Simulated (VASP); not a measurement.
# Zr5Ti3 in VASP: notebook

Zr5Ti3 is run at these levels: PBE; tasks: single point.

Everything below comes from runs of VASP 6.6.1. Logs are shortened: lines on timing, memory, paths and dates and some standing lists are left out, and cuts for length are marked.

## 1. The cell of the first run

The cell holds a disordered packing, 24 atoms: a = 8.094 Å, b = 7.894 Å, c = 8.125 Å, α = 90.12°, β = 85.96°, γ = 91.03°.

## 2. Single point, PBE

Input file INCAR:

```
SYSTEM = Zr5Ti3
  ALGO = Normal
  EDIFF = 1E-6
  ENCUT = 520
  GGA = PE
  ISIF = 2
  ISMEAR = -1
  ISYM = 0
  LASPH = .True.
  LCHARG = .False.
  LREAL = Auto
  LWAVE = .False.
  NBANDS = 162
  NELM = 100
  PREC = Accurate
  SIGMA = 0.2568
```

Input file KPOINTS:

```
Automatic mesh
0
Gamma
  1 1 1
  0.25 0.25 0.25
```

Input file POSCAR:

```
Zr5Ti3
1.0
    8.0883500000     -0.0717440000      0.2860350000
   -0.0717440000      7.8939330000     -0.0068350000
    0.2860350000     -0.0068350000      8.1197920000
Zr Ti
15 9
Direct
    0.7422435460      0.0786498136      0.3682278978
    0.0641450910      0.4542351023      0.8818490616
    0.9273891907      0.8230379001      0.7665588844
    0.2295825838      0.1019591289      0.8284359053
    0.1413245902      0.0848158597      0.2663529974
    0.6048386724      0.7149171706      0.5780101792
    0.5144523549      0.1497382969      0.1090290345
    0.9398950828      0.4367479632      0.2319424294
   -0.0419163562      0.1501009352      0.5563969477
    0.0841167821      0.7950645199      0.0601574427
    0.7043942562      0.4473041490      0.9223000925
    0.3015982303      0.4360938113      0.0989706450
    0.4050828172      0.4084265338      0.7454911076
    0.7665895480      0.4251424721      0.5852215682
    0.3574654392      0.1418815885      0.5111562136
    0.4418415335      0.7880503299      0.9566973121
    0.2076657185      0.7718469458      0.6787574004
   -0.0477880337      0.7237867226      0.4512653936
    0.8964386340      0.1205862238      0.0503991213
    0.2081495551      0.4517477111      0.4946133642
    0.3672507434      0.7886712315      0.3562287065
    0.6964869289      0.7805092714      0.1690031151
    0.6050526342      0.4851965951      0.2765936724
    0.5960519937      0.0479534443      0.8076257409
```

Potentials or basis: VASP PAW PBE potentials, release 64 (Zr_sv, Ti_sv).

On the command line:

```sh
$ cat potpaw_PBE.64/Zr_sv/POTCAR potpaw_PBE.64/Ti_sv/POTCAR > POTCAR
$ mpirun -np 1 vasp_std > vasp.out
```

OUTCAR:

```text
SYSTEM = Zr5Ti3
   EDIFF = 1E-6
   ENCUT = 520
   GGA = PE
   ISIF = 2
   ISMEAR = -1
   ISYM = 0
   LASPH = .True.
   LREAL = Auto
   NELM = 100
   PREC = Accurate

 ion  position               nearest neighbor table
   1  0.742  0.079  0.368-   9 2.46  19 2.81  22 2.89   7 2.96  14 3.26   5 3.28  15 3.29   8 3.37
                            18 3.40   6 3.47
   2  0.064  0.454  0.882-  12 2.70  11 2.91  13 2.93   8 2.95  10 3.06   4 3.12  17 3.16  19 3.21
                            20 3.28   3 3.29  14 3.53   9 3.70
   3  0.927  0.823  0.767-  17 2.37  18 2.67  10 2.79   9 3.09   6 3.22  24 3.24  19 3.29   2 3.29
                             4 3.33  11 3.63  14 3.72
   4  0.230  0.102  0.828-  15 2.73  13 2.84  17 2.88  24 3.00   2 3.12  19 3.14  10 3.23   9 3.25
                            16 3.25   3 3.33   7 3.37  12 3.50   5 3.58
   5  0.141  0.085  0.266-   9 2.75  19 2.76  15 2.77  10 2.88  21 3.11   7 3.23   8 3.27   1 3.28
                            12 3.30   4 3.58
   6  0.605  0.715  0.578-  14 2.66  21 2.80  18 2.92  23 3.04  13 3.14  24 3.22   3 3.22  17 3.30
                            16 3.31  22 3.39   1 3.47  11 3.65
   7  0.514  0.150  0.109-  24 2.62  12 2.87   1 2.96  23 3.08  19 3.11  11 3.12  16 3.17   5 3.23
                            22 3.34   4 3.37  15 3.42  13 3.76
   8  0.940  0.437  0.232-  23 2.74  18 2.88  19 2.92   2 2.95  12 3.05  14 3.11  20 3.15  11 3.26
                             5 3.27  10 3.31   1 3.37   9 3.49
   9  0.958  0.150  0.556-   1 2.46  14 2.69   5 2.75   3 3.09  20 3.12  15 3.23   4 3.25   8 3.49
                             2 3.70
  10  0.084  0.795  0.060-   3 2.79   5 2.88  16 2.96  19 3.01   2 3.06  17 3.19  22 3.20   4 3.23
                             8 3.31  18 3.33  12 3.39
  11  0.704  0.447  0.922-  14 2.76   2 2.91  13 2.91  23 2.95   7 3.12  19 3.25   8 3.26  22 3.30
                            24 3.40  12 3.47   3 3.63   6 3.65
  12  0.302  0.436  0.099-   2 2.70   7 2.87  13 2.94  23 2.95   8 3.05  16 3.17  20 3.25   5 3.30
                            10 3.39  11 3.47   4 3.50
  13  0.405  0.408  0.745-  20 2.70   4 2.84  15 2.87  11 2.91   2 2.93  12 2.94  14 3.12   6 3.14
                            24 3.32  17 3.37   7 3.76
  14  0.767  0.425  0.585-   6 2.66   9 2.69  11 2.76  18 2.94  23 2.95   8 3.11  13 3.12   1 3.26
                             2 3.53   3 3.72
  15  0.357  0.142  0.511-   4 2.73  20 2.76   5 2.77  13 2.87  21 3.06   9 3.23  24 3.29   1 3.29
                            17 3.39   7 3.42
  16  0.442  0.788  0.957-  24 2.63  22 2.78  10 2.96   7 3.17  12 3.17   4 3.25   6 3.31
  17  0.208  0.772  0.679-   3 2.37  21 2.84   4 2.88  18 2.89   2 3.16  10 3.19   6 3.30  13 3.37
                            15 3.39
  18  0.952  0.724  0.451-   3 2.67   8 2.88  17 2.89   6 2.92  14 2.94  10 3.33   1 3.40
  19  0.896  0.121  0.050-   5 2.76   1 2.81   8 2.92  10 3.01   7 3.11   4 3.14   2 3.21  11 3.25
                             3 3.29
  20  0.208  0.452  0.495-  13 2.70  15 2.76   9 3.12   8 3.15  12 3.25   2 3.28
  21  0.367  0.789  0.356-   6 2.80  17 2.84  15 3.06   5 3.11
  22  0.696  0.781  0.169-  23 2.57  16 2.78   1 2.89  10 3.20  11 3.30   7 3.34   6 3.39
  23  0.605  0.485  0.277-  22 2.57   8 2.74  11 2.95  14 2.95  12 2.95   6 3.04   7 3.08
  24  0.596  0.048  0.808-   7 2.62  16 2.63   4 3.00   6 3.22   3 3.24  15 3.29  13 3.32  11 3.40

IMPORTANT INFORMATION: All symmetrisations will be switched off!
NOSYMM: (Re-)initialisation of all symmetry stuff for point group C_1.

----------------------------------------------------------------------------------------

                                     Primitive cell

  volume of cell :     517.7520

  direct lattice vectors                    reciprocal lattice vectors
     8.088350000 -0.071744000  0.286035000     0.123798747  0.001121370 -0.004360101
    -0.071744000  7.893933000 -0.006835000     0.001121370  0.126689815  0.000067141
     0.286035000 -0.006835000  8.119792000    -0.004360101  0.000067141  0.123309513

  length of vectors
     8.093724047  7.894261975  8.124831374     0.123880578  0.126694795  0.123386592

  position of ions in fractional coordinates (direct lattice)
     0.742243546  0.078649814  0.368227898
     0.064145091  0.454235102  0.881849062
     0.927389191  0.823037900  0.766558884
     0.229582584  0.101959129  0.828435905
     0.141324590  0.084815860  0.266352997
     0.604838672  0.714917171  0.578010179
[... 16 lines left out ...]
     0.605052634  0.485196595  0.276593672
     0.596051994  0.047953444  0.807625741

  ion indices of the primitive-cell ions
   primitive index   ion index
                 1           1
                 2           2
                 3           3
                 4           4
                 5           5
                 6           6
[... 16 lines left out ...]
                23          23
                24          24

----------------------------------------------------------------------------------------

 KPOINTS: Automatic mesh

Automatic generation of k-mesh.
 Grid dimensions read from file:
 generate k-points for:    1    1    1

 Generating k-lattice:

  Cartesian coordinates                     Fractional coordinates (reciprocal lattice)
     0.123798747  0.001121370 -0.004360101     1.000000000 -0.000000000 -0.000000000
     0.001121370  0.126689815  0.000067141    -0.000000000  1.000000000 -0.000000000
    -0.004360101  0.000067141  0.123309513     0.000000000  0.000000000  1.000000000

  Length of vectors
     0.123880578  0.126694795  0.123386592

  Shift w.r.t. Gamma in fractional coordinates (k-lattice)
     0.250000000  0.250000000  0.250000000

 Subroutine IBZKPT returns following result:
 ===========================================

 Found      1 irreducible k-points:

 Following reciprocal coordinates:
            Coordinates               Weight
  0.250000  0.250000  0.250000      2.000000
   k-points           NKPTS =      1   k-points in BZ     NKDIM =      1   number of bands    NBANDS=    162
   number of dos      NEDOS =    301   number of ions     NIONS =     24
   total plane-waves  NPLWV = 216000
   dimension x,y,z NGX =    60 NGY =   60 NGZ =   60
   dimension x,y,z NGXF=   120 NGYF=  120 NGZF=  120
   ions per type =              15   9
   NGX,Y,Z   is equivalent  to a cutoff of  12.32, 12.64, 12.28 a.u.
   NGXF,Y,Z  is equivalent  to a cutoff of  24.65, 25.27, 24.55 a.u.
 SYSTEM =  Zr5Ti3
   PREC   = accura    normal or accurate (medium, high low for compatibility)
   ISTART =      0    job   : 0-new  1-cont  2-samecut
   ICHARG =      2    charge: 1-file 2-atom 10-const
   ISPIN  =      1    spin polarized calculation?
   LNONCOLLINEAR =      F non collinear calculations
   LSORBIT =      F    spin-orbit coupling
   LASPH  =      T    aspherical Exc in radial PAW
   ENCUT  =  520.0 eV  38.22 Ry    6.18 a.u.  15.05 14.68 15.11*2*pi/ulx,y,z
   NELM   =    100;   NELMIN=  2; NELMDL= -5     # of ELM steps
   EDIFF  = 0.1E-05   stopping-criterion for ELM
   LREAL  =      T    real-space projection
   EDIFFG = 0.1E-04   stopping-criterion for IOM
   NSW    =      0    number of steps for IOM
   IBRION =     -1    ionic relax: 0-MD 1-quasi-New 2-CG
   NFREE  =      0    steps in history (QN), initial steepest desc. (CG)
   ISIF   =      2    stress and relaxation
   ISYM   =      0    0-nonsym 1-usesym 2-fastsym
   POTIM  = 0.5000    time-step for ionic-motion
   TEBEG  =    0.0;   TEEND  =   0.0 temperature during run
   PSTRESS=    0.0 pullay stress
   NELECT =     288.0000    total number of electrons
   NUPDOWN=      -1.0000    fix difference up-down
   EMIN   =  10.00;   EMAX   =-10.00  energy-range for DOS
   EFERMI =   0.00;   METHOD = LEGACY
   ISMEAR =    -1;   SIGMA  =   0.26  broadening in eV -4-tet -1-fermi 0-gaus
   EFERMI_NEDOS =   21; number of points for ismear=-14 and -15
   IALGO  =     38    algorithm
   IMIX   =      4    mixing-type and parameters
     AMIX     =   0.40;   BMIX     =  1.00
     AMIX_MAG =   1.60;   BMIX_MAG =  1.00
  volume/ion in A,a.u.               =      21.57       145.58
  Fermi-wavevector in a.u.,A,eV,Ry     =   1.346372  2.544274 24.663519  1.812718
  Thomas-Fermi vector in A             =   2.474209
   LORBIT       =      0    0 simple, 1 ext, 2 COOP (PROOUT), +10 PAW based schemes
   GGA     = PE    functional components
   LHFCALC =     F    Hartree Fock is set to
   AEXX    =    0.0000 exact exchange contribution
   IVDW    =     0    specifies the selected vdW correction
   LEPSILON=     F    determine dielectric tensor
   LRPA    =     F    only Hartree local field effects (RPA)
 non-spin polarized calculation
  energy-cutoff  :      520.00
  volume of cell :      517.75
 maximum number of plane-waves:     13944
 NGX is ok and might be reduce to    60
   NGX = 31   NGY = 29   NGZ = 31

 number of electron     288.0000013 magnetization

 Free energy of the ion-electron system (eV)
  ---------------------------------------------------
  ext. energy  EPLUGINS =         0.00000000
  ---------------------------------------------------
  free energy    TOTEN  =      -192.72037595 eV

  energy without entropy =     -185.06009666  energy(sigma->0) =     -188.89023630

 E-fermi :   8.2660     XC(G=0): -11.0273

 val. band max:        8.2174559097   @ k =   0.2500   0.2500   0.2500
 cond. band min:       8.2926960836   @ k =   0.2500   0.2500   0.2500
 fundamental gap:      0.0752401739
 Fermi energy:         8.2660336758

 k-point     1 :       0.2500    0.2500    0.2500
  band No.  band energies     occupation
      1     -48.6164      2.00000
      2     -48.5205      2.00000
      3     -48.4833      2.00000
      4     -48.4564      2.00000
      5     -48.4453      2.00000
      6     -48.4414      2.00000
[... 148 lines left out ...]
    155       8.8444      0.19033
    156       8.8924      0.16048
 [bands above 156 left out]

------------------------ aborting loop because EDIFF is reached ----------------------------------------

  FORCE on cell =-STRESS in cart. coord.  units (eV):
  Direction    XX          YY          ZZ          XY          YZ          ZX
  --------------------------------------------------------------------------------------
  -------------------------------------------------------------------------------------
  Total       13.5084941     -1.9541257     15.5367190     -4.0279054      7.0453102      0.2444380
  in kB       41.8018732     -6.0470187     48.0781910    -12.4643049     21.8016280      0.7564103
  external PRESSURE =      27.9443485 kB  Pullay stress =       0.0000000 kB

 VOLUME and BASIS-vectors are now :
 -----------------------------------------------------------------------------
  energy-cutoff  :      520.00
  volume of cell :      517.75
      direct lattice vectors                 reciprocal lattice vectors
     8.088350000 -0.071744000  0.286035000     0.123798747  0.001121370 -0.004360101
    -0.071744000  7.893933000 -0.006835000     0.001121370  0.126689815  0.000067141
     0.286035000 -0.006835000  8.119792000    -0.004360101  0.000067141  0.123309513

 POSITION                                       TOTAL-FORCE (eV/Angst)
 -----------------------------------------------------------------------------------
      6.10321      0.56509      3.20170        -1.333107     -0.895170     -0.008150
      0.73848      3.57507      7.17567        -1.096208      0.132066     -2.056558
      7.66126      6.42523      6.48394        -3.059099     -0.115920      1.129195
      2.08659      0.78272      6.79170        -0.880177     -0.496215      2.059091
      1.21318      0.65757      2.20258         0.501638     -0.167811     -1.245365
      5.00619      5.59616      4.86144        -0.751910      1.874096      0.138791
[... 16 lines left out ...]
      4.93818      3.78481      2.41563        -1.540768     -0.689430      0.873820
      5.04865      0.33026      6.72792         1.001666      0.547957     -1.646112
 -----------------------------------------------------------------------------------
    total drift:                                0.031547     -0.013888     -0.003565

  FREE ENERGIE OF THE ION-ELECTRON SYSTEM (eV)
  ---------------------------------------------------
  free  energy   TOTEN  =      -192.7203759450 eV

  energy  without entropy=     -185.0600966632  energy(sigma->0) =     -188.89023630
```

Wall time 6.8 min (1 thread of Intel Xeon 6975P-C (Granite Rapids), shared host); peak memory 0.55 GiB.

What came out:

* Free energy: -192.7204 eV
* Pressure: 2.8 GPa
* Largest force: 3.385 eV/Å

Forces in eV/Å, atoms in the order of the input:
```
Zr  -1.333 -0.895 -0.008
Zr  -1.096  0.132 -2.057
Zr  -3.059 -0.116  1.129
Zr  -0.880 -0.496  2.059
Zr   0.502 -0.168 -1.245
Zr  -0.752  1.874  0.139
Zr  -0.276 -1.059  0.873
Zr   0.000 -0.205  0.389
Zr   1.808 -0.435  2.828
Zr   0.395 -0.369  1.020
Zr  -0.135  0.780  1.399
Zr   0.544  0.769  1.388
Zr   1.432  0.893 -0.039
Zr   0.309 -0.580 -0.435
Zr   1.671 -0.834 -1.247
Ti  -0.418 -0.685  0.313
Ti   2.195 -0.274 -0.589
Ti   0.795  0.537 -1.299
Ti  -0.599 -0.087 -1.538
Ti  -0.797  0.887 -0.679
Ti  -0.348 -0.337 -1.144
Ti   0.581  0.810 -0.483
Ti  -1.541 -0.689  0.874
Ti   1.002  0.548 -1.646
```

Caveat: the k points lie up to 0.80 Å⁻¹ apart; the atoms stand as in a frame of molecular dynamics.

## 3. Single point, PBE

Input file INCAR:

```
SYSTEM = Zr5Ti3
PREC     = Accurate       ! precision mode
ENCUT    = 520            ! plane-wave cutoff, eV
EDIFF    = 1E-6           ! SCF threshold, eV
ISMEAR   = -1             ! smearing method
SIGMA    = 0.2568         ! smearing width, eV
LREAL    = Auto         
LASPH    = .TRUE.         ! aspherical terms in the spheres
NELM     = 60             ! most SCF steps
ALGO     = Normal         ! electronic algorithm
ISIF     = 2              ! what is computed and relaxed
LWAVE    = .FALSE.        ! write WAVECAR
LCHARG   = .TRUE.         ! write CHGCAR
GGA      = PE             ! functional
LELF     = .TRUE.         ! ELF
LVHAR    = .TRUE.       
NBANDS   = 162            ! bands
ISYM     = 0
```

KPOINTS is that of step 2.

Input file POSCAR:

```
Zr5Ti3
1.0
    8.0883500000     -0.0717440000      0.2860350000
   -0.0717440000      7.8939330000     -0.0068350000
    0.2860350000     -0.0068350000      8.1197920000
Zr Ti
15 9
Direct
    0.7122234126      0.0680907348      0.3948707770
    0.0228195541      0.4962787831      0.8598824791
    0.8874142517      0.8418494014      0.8266456216
    0.2225983756      0.1555370695      0.8137685263
    0.1259464690      0.0607287825      0.2857405686
    0.6138770241      0.7222007536      0.5643552110
    0.4959976190      0.1218598839      0.1117638522
    0.9652762340      0.4345022322      0.1901582005
   -0.0167694362      0.1711755862      0.5518236958
    0.0557853756      0.7923715650      0.0622939959
    0.6906826783      0.4252824720      1.0124363267
    0.3005566678      0.4362162572      0.1439312499
    0.4280602320      0.5312087072      0.7815933712
    0.7811292356      0.3981045351      0.6541610602
    0.4158195031      0.0888034182      0.4242398130
    0.3832349152      0.7959402697      0.9498691164
    0.2074896262      0.8499737879      0.5798094675
   -0.0424272218      0.7374677795      0.4538609194
    0.8646644176      0.1302307629      0.0244964207
    0.1658354179      0.4736182845      0.5146026459
    0.3817988081      0.7228835266      0.3049527730
    0.6962226452      0.8052377373      0.0863130183
    0.5068495246      0.4428760391      0.3566009270
    0.5956462928      0.1224242599      0.8188526359
```

Potentials or basis: VASP PAW PBE potentials, release 64 (Zr_sv, Ti_sv).

On the command line:

```sh
$ cat potpaw_PBE.64/Zr_sv/POTCAR potpaw_PBE.64/Ti_sv/POTCAR > POTCAR
$ mpirun -np 1 vasp_std > vasp.out
```

Wall time 4 min (1 thread of Intel Xeon 6975P-C (Granite Rapids), shared host); peak memory 0.54 GiB.

Results (log left out):

- Free energy: -188.5014 eV
- Pressure: 4.8 GPa
- Largest force: 4.434 eV/Å

Forces in eV/Å, atoms in the order of the input:
```
Zr   2.604 -0.294 -0.948
Zr   2.012 -0.222 -1.381
Zr  -1.074  0.490 -4.274
Zr   0.119  0.183  0.793
Zr  -0.144 -0.482 -2.277
Zr   0.031  1.608 -0.029
Zr  -0.797 -1.085 -0.929
Zr  -1.234 -0.497  3.397
Zr   0.427 -1.265  2.090
Zr   1.321  0.209  1.783
Zr  -1.318  1.911  0.205
Zr  -0.603 -0.316 -1.329
Zr  -0.926 -2.404 -0.755
Zr  -1.393  1.097 -1.407
Zr  -1.847  0.439  3.488
Ti   0.539  1.498 -0.026
Ti   0.514 -0.407  1.771
Ti  -0.410 -0.007 -0.548
Ti   0.864 -0.078 -0.323
Ti   0.899  0.253 -0.370
Ti  -1.006  1.976 -0.481
Ti  -0.984 -0.494  1.955
Ti   2.102 -1.188  1.563
Ti   0.304 -0.924 -1.967
```

Stress tensor (GPa, compression positive):
```
7.68 0.22 0.57
0.22 1.63 2.54
0.57 2.54 5.06
```

Levels at points of the mesh, in eV from the Fermi level:
```
           k point  band 143  band 144  band 145  band 146  band 147  band 148
(0.25, 0.25, 0.25)     -0.06     -0.04     -0.01      0.07      0.12      0.18
```

Caveat: the k points lie up to 0.80 Å⁻¹ apart; the atoms stand as in a frame of molecular dynamics.

(Continued in part 2 of 2.)

Follow-up:

The output of some of the VASP runs behind these results holds a warning:

```
Your highest band is occupied at some k-points! Unless you are
performing a calculation for an insulator or semiconductor, without
unoccupied bands, you have included TOO FEW BANDS!! Please increase
the parameter NBANDS in file INCAR to ensure that the highest band
is unoccupied at all k-points. It is always recommended to include
a few unoccupied bands to accelerate the convergence of
molecular-dynamics runs (even for insulators or semiconductors),
since the presence of unoccupied bands improves wavefunction
prediction and helps to suppress 'band-crossings'.
```

With so few bands the highest one wasn't always empty. A run without an empty band can't tell whether further states should be occupied, and if they should, its results are off.

The runs in the next table were repeated with the change shown and all else as before. The warning no longer appears. No other runs are compared here.

| run | change | quantity | first run | second run |
| --- | --- | --- | --- | --- |
| Zr5Ti3, PBE, 1×1×1 mesh | NBANDS 162 → 227 | energy per atom, σ → 0 (eV) | -7.8704 | -7.8668 |
| Zr5Ti3, PBE, 1×1×1 mesh, LELF .TRUE., LVHAR .TRUE. | NBANDS 162 → 227 | energy per atom, σ → 0 (eV) | -7.6991 | -7.6958 |

As far as this setting goes, the second runs' values are the better ones. The other settings and the input cells are as before, and weren't tested. What the text above works out from the first values needs another look.

All runs used VASP 6.6.1, the later ones in a build with local bug fixes that don't change this comparison. The second runs took 5.2 min to 7.2 min each on one core of an Intel Xeon, on a shared host.
